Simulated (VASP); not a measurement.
# AlC6 (Pm-3m) in VASP: further runs, part 2 of 2

VASP 6.6.1.

**3. Relaxation of cell and atoms, PBE (species swapped into the CaB6 type (Pm-3m, No. 221))**

INCAR

```
SYSTEM = AlC6
ALGO = Fast
EDIFF = 1E-7
EDIFFG = -0.01
ENCUT = 600
GGA = PE
IBRION = 2
ISIF = 3
ISMEAR = 0
LASPH = .True.
LCHARG = .False.
LREAL = .False.
LWAVE = .False.
NELM = 100
NSW = 100
PREC = Accurate
SIGMA = 0.1
```

KPOINTS

```
k-points
0
Gamma
  10 10 10
  0 0 0
```

POSCAR

```
AlC6
1.0
    3.8976572901      0.0000000000      0.0000000000
    0.0000000000      3.8976572901      0.0000000000
    0.0000000000      0.0000000000      3.8976572901
Al C
1 6
Direct
    0.0000000000      0.0000000000      0.0000000000
    0.1730120749      0.5000000000      0.5000000000
    0.5000000000      0.5000000000      0.8269879251
    0.5000000000      0.5000000000      0.1730120749
    0.5000000000      0.1730120749      0.5000000000
    0.5000000000      0.8269879251      0.5000000000
    0.8269879251      0.5000000000      0.5000000000
```

Potentials or basis: VASP PAW PBE potentials, release 64 (Al, C).

Run with:

```sh
cat potpaw_PBE.64/Al/POTCAR potpaw_PBE.64/C/POTCAR > POTCAR
mpirun -np 1 vasp_std > vasp.out
```

OUTCAR:

```text
SYSTEM = AlC6
   EDIFF = 1E-7
   EDIFFG = -0.01
   ENCUT = 600
   GGA = PE
   IBRION = 2
   ISIF = 3
   ISMEAR = 0
   LASPH = .True.
   LREAL = .False.
   NELM = 100
   NSW = 100
   PREC = Accurate

 ion  position               nearest neighbor table
   1  0.000  0.000  0.000-
   2  0.173  0.500  0.500-   7 1.35   4 1.80   5 1.80   6 1.80   3 1.80
   3  0.500  0.500  0.827-   4 1.35   2 1.80   5 1.80   6 1.80   7 1.80
   4  0.500  0.500  0.173-   3 1.35   2 1.80   5 1.80   6 1.80   7 1.80
   5  0.500  0.173  0.500-   6 1.35   3 1.80   4 1.80   2 1.80   7 1.80
   6  0.500  0.827  0.500-   5 1.35   3 1.80   4 1.80   2 1.80   7 1.80
   7  0.827  0.500  0.500-   2 1.35   3 1.80   4 1.80   5 1.80   6 1.80

  LATTYP: Found a simple cubic cell.
 ALAT       =     3.8976572901

  Lattice vectors:

 A1 = (   3.8976572901,   0.0000000000,   0.0000000000)
 A2 = (   0.0000000000,   3.8976572901,   0.0000000000)
 A3 = (   0.0000000000,   0.0000000000,   3.8976572901)

Analysis of symmetry for initial positions (statically):
=====================================================================
 Subroutine PRICEL returns:
 Original cell was already a primitive cell.

 Routine SETGRP: Setting up the symmetry group for a
 simple cubic supercell.

 Subroutine GETGRP returns: Found 48 space group operations
 (whereof 48 operations were pure point group operations)
 out of a pool of 48 trial point group operations.

The static configuration has the point symmetry O_h .

Analysis of symmetry for dynamics (positions and initial velocities):
=====================================================================
 Subroutine PRICEL returns:
 Original cell was already a primitive cell.

 Routine SETGRP: Setting up the symmetry group for a
 simple cubic supercell.

 Subroutine GETGRP returns: Found 48 space group operations
 (whereof 48 operations were pure point group operations)
 out of a pool of 48 trial point group operations.

The dynamic configuration has the point symmetry O_h .

 Subroutine INISYM returns: Found 48 space group operations
[... 136 lines left out ...]
   LEPSILON=     F    determine dielectric tensor
   LRPA    =     F    only Hartree local field effects (RPA)
 conjugate gradient relaxation of ions
 non-spin polarized calculation
 RMM-DIIS sequential band-by-band and
 Gauss-broadening in eV      SIGMA  =   0.10
  energy-cutoff  :      600.00
  volume of cell :       59.21
 maximum number of plane-waves:      2000
 NGX is ok and might be reduce to    32
   NGX = 15   NGY = 15   NGZ = 15

--------------------------------------- Ionic step        1  -------------------------------------------

 number of electron      27.0000002 magnetization

 Free energy of the ion-electron system (eV)
  ---------------------------------------------------
  ext. energy  EPLUGINS =         0.00000000
  ---------------------------------------------------
  free energy    TOTEN  =       -41.93846316 eV

  energy without entropy =      -41.92922221  energy(sigma->0) =      -41.93384268

------------------------ aborting loop because EDIFF is reached ----------------------------------------

  FORCE on cell =-STRESS in cart. coord.  units (eV):
  Direction    XX          YY          ZZ          XY          YZ          ZX
  --------------------------------------------------------------------------------------
  -------------------------------------------------------------------------------------
  Total       -0.0984291     -0.0984291     -0.0984291      0.0000000     -0.0000000      0.0000000
  in kB       -2.6633179     -2.6633179     -2.6633179      0.0000000     -0.0000000      0.0000000
  external PRESSURE =      -2.6633179 kB  Pullay stress =       0.0000000 kB
[... 151 lines left out ...]
--------------------------------------- Ionic step        5  -------------------------------------------

 number of electron      27.0000000 magnetization

 Free energy of the ion-electron system (eV)
  ---------------------------------------------------
  ext. energy  EPLUGINS =         0.00000000
  ---------------------------------------------------
  free energy    TOTEN  =       -41.95712919 eV

  energy without entropy =      -41.94686079  energy(sigma->0) =      -41.95199499

 E-fermi :   9.1146     XC(G=0): -11.6235

 val. band max:        9.0876094281   @ k =   0.3000   0.2000   0.1000
 cond. band min:       9.1351999579   @ k =   0.3000   0.2000   0.0000
 fundamental gap:      0.0475905297
 Fermi energy:         9.1146339205

 k-point     1 :       0.0000    0.0000    0.0000
  band No.  band energies     occupation
      1     -13.0462      2.00000
      2      -5.7615      2.00000
      3      -5.7615      2.00000
      4      -4.4209      2.00000
      5      -3.9448      2.00000
      6      -3.9448      2.00000
[... 457 lines left out ...]
      4      -5.4260      2.00000
      5      -2.9480      2.00000
      6      -2.8016      2.00000
[... 9 lines left out ...]
     16      11.2945      0.00000
     17      11.5449      0.00000

 [... further k-points ...]
[... 5 lines left out ...]
  --------------------------------------------------------------------------------------
  -------------------------------------------------------------------------------------
  Total        0.0070018      0.0070018      0.0070018     -0.0000000     -0.0000000      0.0000000
  in kB        0.1918358      0.1918358      0.1918358     -0.0000000     -0.0000000      0.0000000
  external PRESSURE =       0.1918358 kB  Pullay stress =       0.0000000 kB
[... 22 lines left out ...]
  FREE ENERGIE OF THE ION-ELECTRON SYSTEM (eV)
  ---------------------------------------------------
  free  energy   TOTEN  =       -41.9571291941 eV

  energy  without entropy=      -41.9468607900  energy(sigma->0) =      -41.95199499

 reached required accuracy - stopping structural energy minimisation
```

CONTCAR:

```text
AlC6
   1.00000000000000
     3.8814787910673307   -0.0000000000000000    0.0000000000000000
    -0.0000000000000000    3.8814787910673307    0.0000000000000000
    -0.0000000000000000   -0.0000000000000000    3.8814787910673307
  Al              C
     1     6
Direct
     1.0000000000000000    0.0000000000000000    0.0000000000000000
     0.1756165258627125    0.5000000000000000    0.5000000000000000
     0.5000000000000000    0.5000000000000000    0.8243834741372874
     0.5000000000000000    0.5000000000000000    0.1756165258627125
     0.5000000000000000    0.1756165258627125    0.5000000000000000
     0.5000000000000000    0.8243834741372874    0.5000000000000000
     0.8243834741372874    0.5000000000000000    0.5000000000000000

  0.00000000E+00  0.00000000E+00  0.00000000E+00
  0.00000000E+00  0.00000000E+00  0.00000000E+00
  0.00000000E+00  0.00000000E+00  0.00000000E+00
  0.00000000E+00  0.00000000E+00  0.00000000E+00
  0.00000000E+00  0.00000000E+00  0.00000000E+00
  0.00000000E+00  0.00000000E+00  0.00000000E+00
  0.00000000E+00  0.00000000E+00  0.00000000E+00
```

Wall time 1.8 min (1 thread of Intel Xeon Platinum 8559C (Emerald Rapids), shared host); peak memory 0.21 GiB.

Results:

```yaml
Free_energy: -41.9571 eV
Relaxed_volume: 8.35 Å³/atom
Relaxed_cell: a = 3.881 Å, b = 3.881 Å, c = 3.881 Å, α = 90.00°, β = 90.00°, γ = 90.00°
Space_group_after_relaxing_to_0.05_Å: Pm-3m (No. 221)
Energy_gained_by_relaxing: 2.7 meV/atom
Ionic_steps: 5
Pressure_after_relaxing: 0.0 GPa
Largest_force_after_relaxing: 0.007 eV/Å
```

Forces in eV/Å, atoms in the order of the input:
```
Al   0.000  0.000  0.000
C    0.007  0.000  0.000
C    0.000  0.000 -0.007
C    0.000  0.000  0.007
C    0.000  0.007  0.000
C    0.000 -0.007  0.000
C   -0.007  0.000  0.000
```

Step by step:
```csv
step,energy change (eV),largest force (eV/Å),pressure (GPa),volume (Å³)
1,0.0000,0.6026,-0.27,59.21
2,0.0737,1.3597,-5.87,59.09
3,-0.0141,0.0058,-2.06,59.18
4,-0.0186,0.0079,0.33,58.38
5,-0.0187,0.0068,0.02,58.48
```

Final structure:
```
CELL_PARAMETERS angstrom
3.88148 0.00000 0.00000
0.00000 3.88148 0.00000
0.00000 0.00000 3.88148
ATOMIC_POSITIONS crystal
Al 0.00000 0.00000 0.00000
C 0.17562 0.50000 0.50000
C 0.50000 0.50000 0.82438
C 0.50000 0.50000 0.17562
C 0.50000 0.17562 0.50000
C 0.50000 0.82438 0.50000
C 0.82438 0.50000 0.50000
```

Caveat: the bands computed are all filled at some k points, so no gap is given.

**4. Single point, PBE (species swapped into the CaB6 type (Pm-3m, No. 221))**

INCAR

```
SYSTEM = AlC6
PREC     = Accurate       ! precision mode
ENCUT    = 520            ! plane-wave cutoff, eV
EDIFF    = 1E-7           ! SCF threshold, eV
ISMEAR   = 0              ! smearing method
SIGMA    = 0.1            ! smearing width, eV
LREAL    = .False.        ! projectors in reciprocal space
LASPH    = .True.         ! aspherical terms in the spheres
NELM     = 100            ! most SCF steps
ALGO     = Normal         ! electronic algorithm
ISIF     = 2              ! what is computed and relaxed
LWAVE    = .False.        ! write WAVECAR
LCHARG   = .False.        ! write CHGCAR
GGA      = PE             ! functional
NBANDS   = 22             ! bands
```

KPOINTS

```
Automatic mesh
0
Gamma
  4 4 4
  0 0 0
```

POSCAR is that of step 3.

Run with:

```sh
cat potpaw_PBE.64/Al/POTCAR potpaw_PBE.64/C/POTCAR > POTCAR
mpirun -np 1 vasp_std > vasp.out
```

Wall time 8.3 s (1 thread of Intel Xeon Platinum 8559C (Emerald Rapids), shared host); peak memory 0.16 GiB.

The run converged. Its results:

```
Free energy            : -42.0430 eV
Pressure               : 0.0 GPa
Largest force          : 0.030 eV/Å
Band gap on the k mesh : none (metal or under the smearing width)
```

Forces in eV/Å, atoms in the order of the input:
```
Al   0.000  0.000  0.000
C    0.030  0.000  0.000
C    0.000  0.000 -0.030
C    0.000  0.000  0.030
C    0.000  0.030  0.000
C    0.000 -0.030  0.000
C   -0.030  0.000  0.000
```

Levels at points of the mesh, in eV from the Fermi level:
```tsv
k point	band 11	band 12	band 13	band 14	band 15	band 16
(0.00, 0.00, 0.00)	-3.73	-3.50	-3.50	-3.50	-0.55	-0.55
(0.50, 0.00, 0.00)	-3.86	-3.82	-1.89	-1.89	0.83	1.18
(0.50, 0.50, 0.00)	-2.81	-2.81	-1.41	0.29	0.53	2.06
(0.50, 0.50, 0.50)	-4.02	0.39	0.39	0.39	0.74	0.74
```

Caveat: the k mesh is coarse (spacing up to 0.40 Å⁻¹), so the values aren't converged.

**5. Relaxation of cell and atoms, PBE (species swapped into the CaB6 type (Pm-3m, No. 221))**

INCAR

```
SYSTEM = AlC6
  PREC = Accurate
  ENCUT = 600
  EDIFF = 1E-6
  ISMEAR = 0
  SIGMA = 0.1
  LREAL = .FALSE.
  LASPH = .TRUE.
  NELM = 100
  ALGO = Fast
  ISIF = 3
  LWAVE = .FALSE.
  LCHARG = .FALSE.
  GGA = PE
  IBRION = 2
  NSW = 90
  EDIFFG = -0.04
```

KPOINTS

```
regular mesh
0
G
  4 4 4
  0 0 0
```

POSCAR

```
AlC6
1.0
    4.5328788500      0.0000000000      0.0000000000
    0.0000000000      4.5328788500      0.0000000000
    0.0000000000      0.0000000000      4.5328788500
Al C
1 6
Direct
    0.0000000000      0.0000000000      0.0000000000
    0.2016845000      0.5000000000      0.5000000000
    0.5000000000      0.5000000000      0.7983155000
    0.5000000000      0.5000000000      0.2016845000
    0.5000000000      0.2016845000      0.5000000000
    0.5000000000      0.7983155000      0.5000000000
    0.7983155000      0.5000000000      0.5000000000
```

Run with:

```sh
cat potpaw_PBE.64/Al/POTCAR potpaw_PBE.64/C/POTCAR > POTCAR
mpirun -np 1 vasp_std > vasp.out
```

Run time: 3.1 min. Hardware: 1 thread of Intel Xeon Platinum 8559C (Emerald Rapids), shared host; peak memory 0.22 GiB.

Results (log left out):

* Free energy: -42.1084 eV
* Relaxed volume: 8.45 Å³/atom
* Relaxed cell: a = 3.896 Å, b = 3.896 Å, c = 3.896 Å, α = 90.00°, β = 90.00°, γ = 90.00°
* Space group after relaxing (to 0.05 Å): Pm-3m (No. 221)
* Energy gained by relaxing: 787.5 meV/atom
* Ionic steps: 19
* Pressure after relaxing: 0.0 GPa
* Largest force after relaxing: 0.006 eV/Å

Forces in eV/Å, atoms in the order of the input:
```
Al   0.000  0.000  0.000
C    0.006  0.000  0.000
C    0.000  0.000 -0.006
C    0.000  0.000  0.006
C    0.000  0.006  0.000
C    0.000 -0.006  0.000
C   -0.006  0.000  0.000
```

The path:
```tsv
step	energy change (eV)	largest force (eV/Å)	pressure (GPa)	volume (Å³)
1	0.0000	0.4727	-18.91	93.14
2	-2.6514	2.1528	-16.32	73.54
3	16.7506	6.0659	431.31	31.54
4	-2.4710	3.0641	-19.97	68.75
5	-2.8286	5.4517	60.17	47.75
6	-3.6576	5.4894	-8.41	59.40
7	-3.8129	5.6964	18.53	53.37
8	-3.8703	5.6680	9.14	55.13
9	-4.3197	4.2785	25.29	52.20
10	-4.3450	3.5146	32.37	51.21
11	-4.7335	2.5898	26.53	52.24
12	-5.3598	0.1329	14.31	55.41
13	-5.4116	1.0789	11.73	56.58
14	-5.4122	1.2363	11.36	56.77
15	-5.4899	0.4641	5.37	57.86
16	-5.5109	0.1667	0.40	58.86
17	-5.5109	0.1399	0.60	58.82
18	-5.5119	0.0875	0.40	58.93
19	-5.5125	0.0061	0.02	59.12
```

Final structure:
```
Al C
1.0
     3.89564    0.00000    0.00000
     0.00000    3.89564    0.00000
     0.00000    0.00000    3.89564
Al C
1 6
Direct
  0.00000 0.00000 0.00000
  0.17312 0.50000 0.50000
  0.50000 0.50000 0.82688
  0.50000 0.50000 0.17312
  0.50000 0.17312 0.50000
  0.50000 0.82688 0.50000
  0.82688 0.50000 0.50000
```

Levels at points of the mesh, in eV from the Fermi level:
| k point | band 11 | band 12 | band 13 | band 14 | band 15 | band 16 |
| --- | --- | --- | --- | --- | --- | --- |
| (0.00, 0.00, 0.00) | -3.73 | -3.50 | -3.50 | -3.50 | -0.55 | -0.55 |
| (0.50, 0.00, 0.00) | -3.87 | -3.84 | -1.89 | -1.89 | 0.84 | 1.18 |
| (0.50, 0.50, 0.00) | -2.82 | -2.82 | -1.42 | 0.29 | 0.54 | 2.05 |
| (0.50, 0.50, 0.50) | -4.02 | 0.39 | 0.39 | 0.39 | 0.75 | 0.75 |

Caveat: the volume moved by over 15 % at a fixed basis, so the end points are rough; the bands computed are all filled at some k points, so no gap is given.

**6. Single point, PBE (species swapped into the CaB6 type (Pm-3m, No. 221))**

INCAR

```
PREC     = Accurate       # precision mode
ENCUT    = 520            # plane-wave cutoff, eV
EDIFF    = 1E-6           # SCF threshold, eV
ISMEAR   = 0              # smearing method
SIGMA    = 0.1            # smearing width, eV
LREAL    = False          # projectors in reciprocal space
LASPH    = True           # aspherical terms in the spheres
NELM     = 100            # most SCF steps
ALGO     = Fast           # electronic algorithm
ISIF     = 2              # what is computed and relaxed
LWAVE    = False          # write WAVECAR
LCHARG   = True           # write CHGCAR
GGA      = PE             # functional
LELF     = True           # ELF
LVHAR    = True         
NBANDS   = 22             # bands
```

KPOINTS

```
regular mesh
0
Gamma
  4 4 4
```

POSCAR is that of step 5.

Potentials or basis: VASP PAW PBE potentials, release 64 (Al, C).

Run with:

```sh
cat potpaw_PBE.64/Al/POTCAR potpaw_PBE.64/C/POTCAR > POTCAR
mpirun -np 1 vasp_std > vasp.out
```

It took 13 s on 1 thread of Intel Xeon Platinum 8559C (Emerald Rapids), shared host; peak memory 0.19 GiB.

Results (log left out):

| Property | Result |
| --- | --- |
| Free energy | -36.5934 eV |
| Pressure | -18.8 GPa |
| Largest force | 0.474 eV/Å |
| Band gap on the k mesh | none (metal or under the smearing width) |

Forces in eV/Å, atoms in the order of the input:
```
Al   0.000  0.000  0.000
C   -0.474  0.000  0.000
C    0.000  0.000  0.474
C    0.000  0.000 -0.474
C    0.000 -0.474  0.000
C    0.000  0.474  0.000
C    0.474  0.000  0.000
```

Levels at points of the mesh, in eV from the Fermi level:
| k point | band 12 | band 13 | band 14 | band 15 | band 16 | band 17 |
| --- | --- | --- | --- | --- | --- | --- |
| (0.00, 0.00, 0.00) | -0.78 | -0.78 | -0.78 | 0.16 | 0.16 | 0.16 |
| (0.50, 0.00, 0.00) | -1.73 | -1.36 | -0.13 | -0.13 | 1.58 | 2.98 |
| (0.50, 0.50, 0.00) | -2.31 | -1.02 | -1.02 | -0.67 | 2.21 | 2.54 |
| (0.50, 0.50, 0.50) | -2.49 | -2.49 | 0.75 | 2.47 | 2.47 | 2.47 |

Caveat: so large a pressure means that the cell lies far from this level's equilibrium, or that cutoff or potentials fall short.

**7. Single point, PBE**

INCAR

```
PREC = Accurate
ENCUT = 520
EDIFF = 1E-6
ISMEAR = 0
SIGMA = 0.1
LREAL = False
LASPH = True
NELM = 100
ALGO = Normal
ISIF = 2
LWAVE = False
LCHARG = True
GGA = PE
LELF = True
LVHAR = True
NBANDS = 22
```

KPOINTS

```
regular mesh
0
Gamma
  10 10 10
```

POSCAR

```
AlC6
1.0
    3.8835375899      0.0000000000      0.0000000000
    0.0000000000      3.8835375899      0.0000000000
    0.0000000000      0.0000000000      3.8835375899
Al C
1 6
Direct
    0.0000000000      0.0000000000      0.0000000000
    0.1754514858      0.5000000000      0.5000000000
    0.5000000000      0.5000000000      0.8245485142
    0.5000000000      0.5000000000      0.1754514858
    0.5000000000      0.1754514858      0.5000000000
    0.5000000000      0.8245485142      0.5000000000
    0.8245485142      0.5000000000      0.5000000000
```

Run with:

```sh
cat potpaw_PBE.64/Al/POTCAR potpaw_PBE.64/C/POTCAR > POTCAR
mpirun -np 1 vasp_std > vasp.out
```

It took 27 s on 1 thread of Intel Xeon Platinum 8559C (Emerald Rapids), shared host; peak memory 0.19 GiB.

It converged, with:

```yaml
Free_energy: -41.9491 eV
Pressure: 0.1 GPa
Largest_force: 0.032 eV/Å
Band_gap_on_the_k_mesh: none (metal or under the smearing width)
```

Forces on the atoms (eV/Å):
```
Al   0.000  0.000  0.000
C    0.032  0.000  0.000
C    0.000  0.000 -0.032
C    0.000  0.000  0.032
C    0.000  0.032  0.000
C    0.000 -0.032  0.000
C   -0.032  0.000  0.000
```

Levels at points of the mesh, in eV from the Fermi level:
```
           k point  band 9  band 10  band 11  band 12  band 13  band 14  band 15  band 16  band 17  band 18
(0.00, 0.00, 0.00)   -4.18    -4.18    -3.63    -3.39    -3.39    -3.39    -0.41    -0.41    -0.41     3.17
(0.50, 0.00, 0.00)   -7.74    -4.44    -4.04    -3.87    -1.78    -1.78     0.96     1.24     3.35     4.30
(0.50, 0.50, 0.00)   -7.54    -7.54    -2.79    -2.79    -1.36     0.52     0.69     2.12     2.37     3.60
(0.50, 0.50, 0.50)   -7.90    -7.90    -3.96     0.63     0.63     0.63     0.91     0.91     3.86     3.86
```

**8. Overview**

| task | cell | k mesh | cutoff (eV) | mesh quality | gap on the mesh (eV) | pressure (GPa) | relaxed volume (Å³/atom) | largest force (eV/Å) |
| --- | --- | --- | --- | --- | --- | --- | --- | --- |
| single point | species swapped into the CaB6 type (Pm-3m, No. 221) | 10 × 10 × 10 | 520 | not flagged | none | 0.1 | - | 0.03 |
| relaxation of cell and atoms | relaxed from: species swapped into the CaB6 type (Pm-3m, No. 221) | 10 × 10 × 10 | 600 | not flagged | - | 0.0 | 8.35 | 0.01 |
| single point | species swapped into the CaB6 type (Pm-3m, No. 221) | 4 × 4 × 4 | 520 | coarse | none | 0.0 | - | 0.03 |
| relaxation of cell and atoms | relaxed from: species swapped into the CaB6 type (Pm-3m, No. 221) | 4 × 4 × 4 | 600 | not flagged | - | 0.0 | 8.45 | 0.01 |
| single point | species swapped into the CaB6 type (Pm-3m, No. 221) | 4 × 4 × 4 | 520 | not flagged | none | -18.8 | - | 0.47 |
| single point | as given | 10 × 10 × 10 | 520 | not flagged | none | 0.1 | - | 0.03 |

Alike in all rows: level PBE; potentials or basis VASP PAW PBE potentials, release 64 (Al, C); no spin polarisation; smearing gaussian 0.1 eV.

Caveats: some runs use coarse meshes; the bands computed are all filled at some k points, so no gap is given (some runs); the volume moved by over 15 % at a fixed basis, so the end points are rough (some runs); so large a pressure means that the cell lies far from this level's equilibrium, or that cutoff or potentials fall short (some runs).

Total energies depend on the potentials used, so only differences within one code and one set of settings carry meaning.

Checking the settings:

There is a warning in the output of one of the VASP runs behind these results (AlC6, PBE, 4×4×4 mesh):

```
Your highest band is occupied at some k-points! Unless you are
performing a calculation for an insulator or semiconductor, without
unoccupied bands, you have included TOO FEW BANDS!! Please increase
the parameter NBANDS in file INCAR to ensure that the highest band
is unoccupied at all k-points. It is always recommended to include
a few unoccupied bands to accelerate the convergence of
molecular-dynamics runs (even for insulators or semiconductors),
since the presence of unoccupied bands improves wavefunction
prediction and helps to suppress 'band-crossings'.
```

With 17 bands the highest one wasn't always empty. A run without an empty band can't tell whether further states should be occupied, and if they should, its results are off.

The run was repeated with this line in the INCAR, all else as before:

```
NBANDS = 24
```

The warning no longer appears.

|  | first run | second run |
| --- | --- | --- |
| energy per atom, σ → 0 (eV) | -6.0152 | -6.0152 |
| relaxed volume per atom (Å³) | 8.45 | 8.45 |
| relaxed length of the first cell vector (Å) | 3.896 | 3.896 |

Here the values hardly move, which could only be known by checking.

Both runs used VASP 6.6.1, the later one in a build with local bug fixes. The second took 142 s on one core of an Intel Xeon 6975P-C, on a shared host.
